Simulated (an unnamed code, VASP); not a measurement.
## Si5Ge: VASP beside the unnamed code

The input INCAR:

```
SYSTEM = Si5Ge
PREC = Accurate ; ENCUT = 600
EDIFF = 1E-6 ; ISMEAR = 0
SIGMA = 0.1 ; LREAL = .FALSE.
LASPH = .TRUE. ; NELM = 80
ALGO = Normal ; ISIF = 3
LWAVE = .FALSE. ; LCHARG = .FALSE.
GGA = PE ; IBRION = 2
NSW = 90 ; EDIFFG = -0.04
```

File KPOINTS:

```
regular mesh
0
G
  6 6 1
  0 0 0
```

POSCAR

```
Si5Ge
1.0
    2.6994667500      0.0000000000      0.0000000000
   -1.3497333700      2.3378067800      0.0000000000
    0.0000000000      0.0000000000     15.0953998400
Si Ge
5 1
Direct
    0.3333333300      0.6666666700      0.8333333300
    0.3333333300      0.6666666700      0.1666666700
    0.6666666700      0.3333333300      0.0000000000
    0.6666666700      0.3333333300      0.3333333300
    0.6666666700      0.3333333300      0.6666666700
    0.3333333300      0.6666666700      0.5000000000
```

Input for the unnamed code:

```yaml
crystal:
  lattice:
    - [2.69946675, 0.0, 0.0]
    - [-1.34973337, 2.33780678, 0.0]
    - [0.0, 0.0, 15.09539984]
  atoms:
    - { symbol: Si, position: [0.33333333, 0.66666667, 0.83333333] }
    - { symbol: Si, position: [0.33333333, 0.66666667, 0.16666667] }
    - { symbol: Si, position: [0.66666667, 0.33333333, 0.0] }
    - { symbol: Si, position: [0.66666667, 0.33333333, 0.33333333] }
    - { symbol: Si, position: [0.66666667, 0.33333333, 0.66666667] }
    - { symbol: Ge, position: [0.33333333, 0.66666667, 0.5] }
basis:
  ecutwfc: 420
kpoints:
  mp_grid: { grid: [6, 6, 1] }
hamiltonian:
  xc: pbe
scf:
  occupations: { method: gaussian, width: 0.1 }
  lower_state_search: "off"
output:
  forces: true
  stress: true
  eigenvalues: true
relax:
  adjacent_minimum: "off"
  f_tol: 0.04
  max_steps: 70
  cell: { stress_tol: 0.4 }
```

Alike in both runs: task relaxation of cell and atoms; functional PBE; k mesh 6 × 6 × 1; occupations gaussian, width 0.1 eV; no spin polarisation.

|  | VASP | unnamed code |
| --- | --- | --- |
| version | VASP 6.6.1 | unnamed code |
| potentials or method | VASP PAW PBE potentials, release 64 (Si, Ge_d), cutoff 600 eV | scalar-relativistic, plane waves, PAW |
| valence electrons in the cell | 34 | 34 |

```tsv
	VASP	unnamed code	unnamed code less VASP
gap on the k mesh at the Fermi level, each at its own relaxed structure (eV)	none	none	-
relaxed volume (Å³/atom)	15.72	15.86	+0.145
relaxed cell length with the largest relative difference (Å)	15.271	15.408	+0.1371
```

A gap of «none» marks a metal or a gap that the smearing closes.

The k mesh is coarse, so the values compare programs but aren't converged. Noted on VASP's run: too few bands were computed for a metal, which may touch its energy and stress.

Run times:

- unnamed code: 21 s of wall time on 1 thread of an AMD EPYC (Zen 3), started by `dft run input.yaml --threads 1 --pin off --max-ram 2560MiB --backend cpu --events-out ev --progress --plain --runs-dir out`.

Each run was timed once on a shared host, so it is rough. The unnamed code's time covers its whole relaxation, of 7 steps. The unnamed code was a development build.

A second look at the settings:

The output of the VASP run above holds a warning:

```
Your highest band is occupied at some k-points! Unless you are
performing a calculation for an insulator or semiconductor, without
unoccupied bands, you have included TOO FEW BANDS!! Please increase
the parameter NBANDS in file INCAR to ensure that the highest band
is unoccupied at all k-points. It is always recommended to include
a few unoccupied bands to accelerate the convergence of
molecular-dynamics runs (even for insulators or semiconductors),
since the presence of unoccupied bands improves wavefunction
prediction and helps to suppress 'band-crossings'.
```

With 21 bands the highest one wasn't always empty. A run without an empty band can't tell whether further states should be occupied, and if they should, its results are off.

So the calculation was run again with this line in the INCAR, and nothing else changed:

```
NBANDS = 30
```

The warning no longer appears.

|  | first run | second run |
| --- | --- | --- |
| energy per atom, σ → 0 (eV) | -4.7268 | -4.7547 |
| relaxed volume per atom (Å³) | 15.72 | 15.83 |
| relaxed length of the third cell vector (Å) | 15.271 | 15.408 |

With the change the energy per atom falls by 0.0279 eV. As far as this setting goes, the second run's values are the better ones. The other settings and the input cell are as before, and weren't tested.

Both runs used VASP 6.6.1, the later one in a build with local bug fixes that don't change this comparison.
